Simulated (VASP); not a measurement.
# BiB (F-43m) in VASP: G0W0 quasiparticle levels with HSE06

Aim: the G0W0 quasiparticle levels of BiB with HSE06.

All numbers are computed with VASP 6.6.1; they aren't measurements. Logs are shortened: lines on timing, memory, paths and dates and some standing lists are left out, and cuts for length are marked.

## Step 1: The cell of the first run

The structure is cubic, space group F-43m (No. 216). Conventional cell: a = 5.490 Å, b = 5.490 Å, c = 5.490 Å, α = 90.00°, β = 90.00°, γ = 90.00°. B (site symmetry -43m) has 4 Bi at 2.38 Å within 3.1 Å. Bi (site symmetry -43m) has 4 B at 2.38 Å within 3.1 Å.

## Step 2: G0W0 quasiparticle levels, HSE06

POSCAR

```
BiB
1.0
    0.0000000000      2.7448744688      2.7448744688
    2.7448744688      0.0000000000      2.7448744688
    2.7448744688      2.7448744688      0.0000000000
B Bi
1 1
Direct
    0.0000000000      0.0000000000      0.0000000000
    0.2500000000      0.2500000000      0.2500000000
```

INCAR.step1

```
SYSTEM = BiB
PREC = Accurate ; ENCUT = 500
EDIFF = 1E-5 ; ISMEAR = 0
SIGMA = 0.02 ; LREAL = .False.
LASPH = .True. ; NELM = 100
ALGO = Normal ; ISIF = 2
LWAVE = .True. ; LCHARG = .False.
GGA = PE
```

INCAR.step2

```
SYSTEM = BiB
PREC = Accurate ; ENCUT = 500
EDIFF = 1E-8 ; ISMEAR = 0
SIGMA = 0.01 ; LREAL = .False.
LASPH = .True. ; NELM = 100
ALGO = Normal ; LWAVE = .True.
LCHARG = .False. ; GGA = PE
LHFCALC = .True. ; HFSCREEN = 0.2
PRECFOCK = Fast ; ISTART = 1
```

INCAR.step3

```
SYSTEM = BiB
PREC = Accurate ; ENCUT = 500
EDIFF = 1E-8 ; ISMEAR = 0
SIGMA = 0.01 ; LREAL = .False.
LASPH = .True. ; NELM = 1
ALGO = Exact ; LWAVE = .True.
LCHARG = .False. ; GGA = PE
LHFCALC = .True. ; HFSCREEN = 0.2
PRECFOCK = Fast ; ISTART = 1
NBANDS = 40 ; LOPTICS = .True.
```

INCAR.step4

```
SYSTEM = BiB
PREC = Accurate ; ENCUT = 500
EDIFF = 1E-8 ; ISMEAR = 0
SIGMA = 0.01 ; LREAL = .False.
LASPH = .True. ; ALGO = EVGW0
LWAVE = .False. ; LCHARG = .False.
GGA = PE ; LHFCALC = .True.
HFSCREEN = 0.2 ; PRECFOCK = Fast
ISTART = 1 ; NELMGW = 1
NBANDS = 40 ; ENCUTGW = 100.0
NOMEGA = 48 ; NBANDSGW = 18
```

KPOINTS

```
regular mesh
0
Gamma
  4 4 4
  0 0 0
```

Potentials or basis: VASP PAW PBE potentials, release 64 (B_GW, Bi_d_GW).

Run with:

```
$ cat potpaw_PBE.64/B_GW/POTCAR potpaw_PBE.64/Bi_d_GW/POTCAR > POTCAR
$ cp INCAR.step1 INCAR
$ mpirun -np 1 vasp_std > vasp.out
$ cp INCAR.step2 INCAR
$ mpirun -np 1 vasp_std > vasp.out
$ cp INCAR.step3 INCAR
$ mpirun -np 1 vasp_std > vasp.out
$ cp INCAR.step4 INCAR
$ mpirun -np 1 vasp_std > vasp.out
```

OUTCAR:

```text
SYSTEM = BiB
   PREC = Accurate
   ENCUT = 500
   EDIFF = 1E-8
   ISMEAR = 0
   LREAL = .False.
   LASPH = .True.
   GGA = PE
   LHFCALC = .True.
   HFSCREEN = 0.2
   PRECFOCK = Fast
   ISTART = 1
   NELMGW = 1
   ENCUTGW = 100.0

 ion  position               nearest neighbor table
   1  0.000  0.000  0.000-   2 2.38   2 2.38   2 2.38   2 2.38
   2  0.250  0.250  0.250-   1 2.38   1 2.38   1 2.38   1 2.38

  LATTYP: Found a face centered cubic cell.
 ALAT       =     5.4897489376

  Lattice vectors:

 A1 = (   0.0000000000,   2.7448744688,   2.7448744688)
 A2 = (   2.7448744688,   0.0000000000,   2.7448744688)
 A3 = (   2.7448744688,   2.7448744688,   0.0000000000)

Analysis of symmetry for initial positions (statically):
=====================================================================
 Subroutine PRICEL returns:
 Original cell was already a primitive cell.

 Routine SETGRP: Setting up the symmetry group for a
 face centered cubic supercell.

 Subroutine GETGRP returns: Found 24 space group operations
 (whereof 24 operations were pure point group operations)
 out of a pool of 48 trial point group operations.

The static configuration has the point symmetry T_d .

Analysis of symmetry for dynamics (positions and initial velocities):
=====================================================================
 Subroutine PRICEL returns:
 Original cell was already a primitive cell.

 Routine SETGRP: Setting up the symmetry group for a
 face centered cubic supercell.

 Subroutine GETGRP returns: Found 24 space group operations
 (whereof 24 operations were pure point group operations)
 out of a pool of 48 trial point group operations.

The dynamic configuration has the point symmetry T_d .

 Subroutine INISYM returns: Found 24 space group operations
 (whereof 24 operations are pure point group operations),
 and found     1 'primitive' translations

----------------------------------------------------------------------------------------

                                     Primitive cell

  volume of cell :      41.3616

  direct lattice vectors                    reciprocal lattice vectors
     0.000000000  2.744874469  2.744874469    -0.182157693  0.182157693  0.182157693
     2.744874469  0.000000000  2.744874469     0.182157693 -0.182157693  0.182157693
     2.744874469  2.744874469  0.000000000     0.182157693  0.182157693 -0.182157693

  length of vectors
     3.881838701  3.881838701  3.881838701     0.315506379  0.315506379  0.315506379
[... 43 lines left out ...]
 -0.250000  0.250000  0.000000     12.000000
  0.500000  0.500000  0.000000      3.000000
 -0.250000  0.500000  0.250000      6.000000
   k-points           NKPTS =      8   k-points in BZ     NKDIM =     64   number of bands    NBANDS=     40
   number of dos      NEDOS =    301   number of ions     NIONS =      2
   total plane-waves  NPLWV =  21952
   dimension x,y,z NGX =    28 NGY =   28 NGZ =   28
   dimension x,y,z NGXF=    56 NGYF=   56 NGZF=   56
   ions per type =               1   1
   NGX,Y,Z   is equivalent  to a cutoff of  11.99, 11.99, 11.99 a.u.
   NGXF,Y,Z  is equivalent  to a cutoff of  23.98, 23.98, 23.98 a.u.
 SYSTEM =  BiB
   PREC   = accura    normal or accurate (medium, high low for compatibility)
   ISTART =      1    job   : 0-new  1-cont  2-samecut
   ICHARG =      0    charge: 1-file 2-atom 10-const
   ISPIN  =      1    spin polarized calculation?
   LNONCOLLINEAR =      F non collinear calculations
   LSORBIT =      F    spin-orbit coupling
   LASPH  =      T    aspherical Exc in radial PAW
   ENCUT  =  500.0 eV  36.75 Ry    6.06 a.u.   7.08  7.08  7.08*2*pi/ulx,y,z
   NELM   =     60;   NELMIN=  2; NELMDL=  0     # of ELM steps
   EDIFF  = 0.1E-07   stopping-criterion for ELM
   LREAL  =      F    real-space projection
   EDIFFG = 0.1E-06   stopping-criterion for IOM
   NSW    =      0    number of steps for IOM
   IBRION =     -1    ionic relax: 0-MD 1-quasi-New 2-CG
   NFREE  =      0    steps in history (QN), initial steepest desc. (CG)
   ISIF   =      0    stress and relaxation
   ISYM   =      3    0-nonsym 1-usesym 2-fastsym
   POTIM  = 0.5000    time-step for ionic-motion
   TEBEG  =    0.0;   TEEND  =   0.0 temperature during run
   PSTRESS=    0.0 pullay stress
   NELECT =      20.0000    total number of electrons
   NUPDOWN=      -1.0000    fix difference up-down
   EMIN   =  10.00;   EMAX   =-10.00  energy-range for DOS
   EFERMI =   0.00;   METHOD = LEGACY
   ISMEAR =     0;   SIGMA  =   0.01  broadening in eV -4-tet -1-fermi 0-gaus
   EFERMI_NEDOS =   21; number of points for ismear=-14 and -15
   IALGO  =     38    algorithm
   IMIX   =      1    mixing-type and parameters
     AMIX     =   0.40;   BMIX     =  1.00
     AMIX_MAG =   1.60;   BMIX_MAG =  1.00
  volume/ion in A,a.u.               =      20.68       139.56
  Fermi-wavevector in a.u.,A,eV,Ry     =   1.284948  2.428200 22.464475  1.651092
  Thomas-Fermi vector in A             =   2.417112
   LORBIT       =      0    0 simple, 1 ext, 2 COOP (PROOUT), +10 PAW based schemes
   GGA     = PE    functional components
   LHFCALC =     T    Hartree Fock is set to
   PRECFOCK=fast      Normal, Fast or Accurate (Low or Medium for compatibility)
   ENCUT4O =  -1.0   cutoff for four orbital integrals eV
   NKREDX  =     1    reduce k-point grid by
   NKREDY  =     1    reduce k-point grid by
   NKREDZ  =     1    reduce k-point grid by
   AEXX    =    1.0000 exact exchange contribution
   HFSCREEN=    0.0000 screening length (either q_TF or 0.3 A-1)
   HFSCREENC=   0.2000 screening length for correlation (either q_TF or 0.3 A-1)
   ENCUTFOCK=  -1.0 apply spherical cutoff to Coloumb kernel
   IVDW    =     0    specifies the selected vdW correction
   LEPSILON=     F    determine dielectric tensor
   LRPA    =     F    only Hartree local field effects (RPA)
   LRPAFORCE           =     F    calculate RPA forces
   ENCUTGW             = 100.0    cutoff for response function in eV
   ENCUTGWSOFT         =  80.0    soft cutoff for Coulomb kernel in GW response function in eV
   ENCUTLF             =  -1.0    cutoff for local field effects
   NELMGW              =     1    number of iterations in solving QP/BSE equation
   NELMHF              =     1    number of iterations in the inner HF iteration
   NKREDLFX            =     1    NKREDLFY  =   1   NKREDLFZ  =   1
 non-spin polarized calculation
 Gauss-broadening in eV      SIGMA  =   0.01
  energy-cutoff  :      500.00
  volume of cell :       41.36
 maximum number of plane-waves:      1067
  NGX = 16; NGY = 16; NGZ = 16
 maximum number of plane-waves:       113
 NGX is ok and might be reduce to    14

 QP shifts <psi_nk| G(iteration)W_0 |psi_nk>: iteration 1
 for sc-GW calculations column KS-energies equals QP-energies in previous step
 and V_xc(KS)=  KS-energies - (<T + V_ion + V_H > + <T+V_H+V_ion>^1  + <V_x>^1)

 k-point   1 :       0.0000    0.0000    0.0000
  band No.  KS-energies  QP-energies   sigma(KS)   V_xc(KS)     V^pw_x(r,r')   Z            occupation Imag(sigma)

      1    -155.4948    -164.7423     -31.1250     -19.4717     -38.0251       0.7935       2.0000       1.1855
      2     -21.0190     -21.9488     -21.6273     -20.4853     -27.0812       0.8142       2.0000       1.2252
      3     -21.0190     -21.9488     -21.6273     -20.4853     -27.0812       0.8142       2.0000       1.2252
      4     -21.0190     -21.9488     -21.6273     -20.4853     -27.0812       0.8142       2.0000       1.2252
      5     -20.9170     -21.8244     -21.6215     -20.5049     -27.0411       0.8127       2.0000       1.1617
      6     -20.9170     -21.8244     -21.6215     -20.5049     -27.0411       0.8127       2.0000       1.1617
[... 151 lines left out ...]
      4     -20.9428     -21.8564     -21.6151     -20.4927     -27.0459       0.8140       2.0000       1.1861
      5     -20.9220     -21.8475     -21.6808     -20.5478     -27.1060       0.8168       2.0000       1.1820
      6     -20.9017     -21.8105     -21.6303     -20.5153     -27.0493       0.8150       2.0000       1.1630
[... 10 lines left out ...]
     17      18.3004      19.4798      -9.1531     -10.5170      -4.7715       0.8647       0.0000      -1.3283
     18      18.7480      19.8990      -8.6247      -9.9625      -4.1679       0.8604       0.0000      -1.2634
```

OUTCAR.step1:

```text
SYSTEM = BiB
   PREC = Accurate
   ENCUT = 500
   EDIFF = 1E-5
   ISMEAR = 0
   LREAL = .False.
   LASPH = .True.
[... 338 lines left out ...]
      0.00000      0.00000      0.00000         0.000000      0.000000     -0.000000
      1.37244      1.37244      1.37244        -0.000000     -0.000000      0.000000
 -----------------------------------------------------------------------------------
    total drift:                                0.000000      0.000000      0.000000

  FREE ENERGIE OF THE ION-ELECTRON SYSTEM (eV)
  ---------------------------------------------------
  free  energy   TOTEN  =        -8.7702542424 eV

  energy  without entropy=       -8.7702542424  energy(sigma->0) =       -8.77025424
```

OUTCAR.step2:

```text
SYSTEM = BiB
   PREC = Accurate
   ENCUT = 500
   EDIFF = 1E-8
   ISMEAR = 0
   LREAL = .False.
   LASPH = .True.
[... 341 lines left out ...]
      0.00000      0.00000      0.00000         0.000000      0.000000      0.000000
      1.37244      1.37244      1.37244        -0.000000     -0.000000     -0.000000
 -----------------------------------------------------------------------------------
    total drift:                               -0.000002     -0.000001     -0.000001

  FREE ENERGIE OF THE ION-ELECTRON SYSTEM (eV)
  ---------------------------------------------------
  free  energy   TOTEN  =       -10.2605378712 eV

  energy  without entropy=      -10.2605378712  energy(sigma->0) =      -10.26053787
```

Run time: 26 min. Hardware: 1 thread of Intel Xeon Platinum 8259CL at 2.50GHz (Skylake/Cascade Lake), shared host; peak memory 0.64 GiB.

What came out:

```yaml
Quasiparticle_gap: 1.45 eV
Least_direct_quasiparticle_gap: 1.56 eV
Band_gap_of_the_starting_levels_on_the_mesh: 0.99 eV
Least_direct_gap_of_the_starting_levels_on_the_mesh: 0.99 eV
```

Caveat: the k points lie up to 0.50 Å⁻¹ apart; screening cutoff and mesh are small and nothing is extrapolated, so the quasiparticle values aren't converged; spin-orbit coupling is left out, which moves the levels of the heavy elements.

A closer look at the VASP input:

There is a warning in the output of the VASP run above:

```
Automatic setting of frequency mesh for GW failed. Frequency mesh
properly not suitable for determining QP energies. Consider
increasing number of kpoints.
```

The frequency grid, with NOMEGA = 48 and OMEGAMAX left to VASP, is too coarse for a Kohn–Sham gap of 0.99 eV. The warning speaks of k-points, but it appears when OMEGAMAX/NOMEGA is more than about half the Kohn–Sham gap, and a denser frequency grid ends it on the same k mesh.

The run was repeated with these lines in the INCAR, all else as before:

```
NOMEGA = 96
OMEGAMAX = 30
```

The warning no longer appears. A third run, with NOMEGA = 192, tests whether that is enough.

|  | first run | second run | third run |
| --- | --- | --- | --- |
| quasiparticle gap (eV) | 1.45 | 0.95 | 0.93 |
| least direct quasiparticle gap (eV) | 1.56 | 1.05 | 1.04 |

The coarse grid made the gap 0.50 eV wider than the second run's. Refining further moves it by only 0.02 eV, so about 0.93 eV is the value to keep from these settings. The k mesh, the bands and the response cutoff are unchanged, so this says nothing about their convergence.

All runs used VASP 6.6.1, the later ones in a build with local bug fixes that don't change this comparison. The second took 16 min on one core of an Intel Xeon 6975P-C, on a shared host.
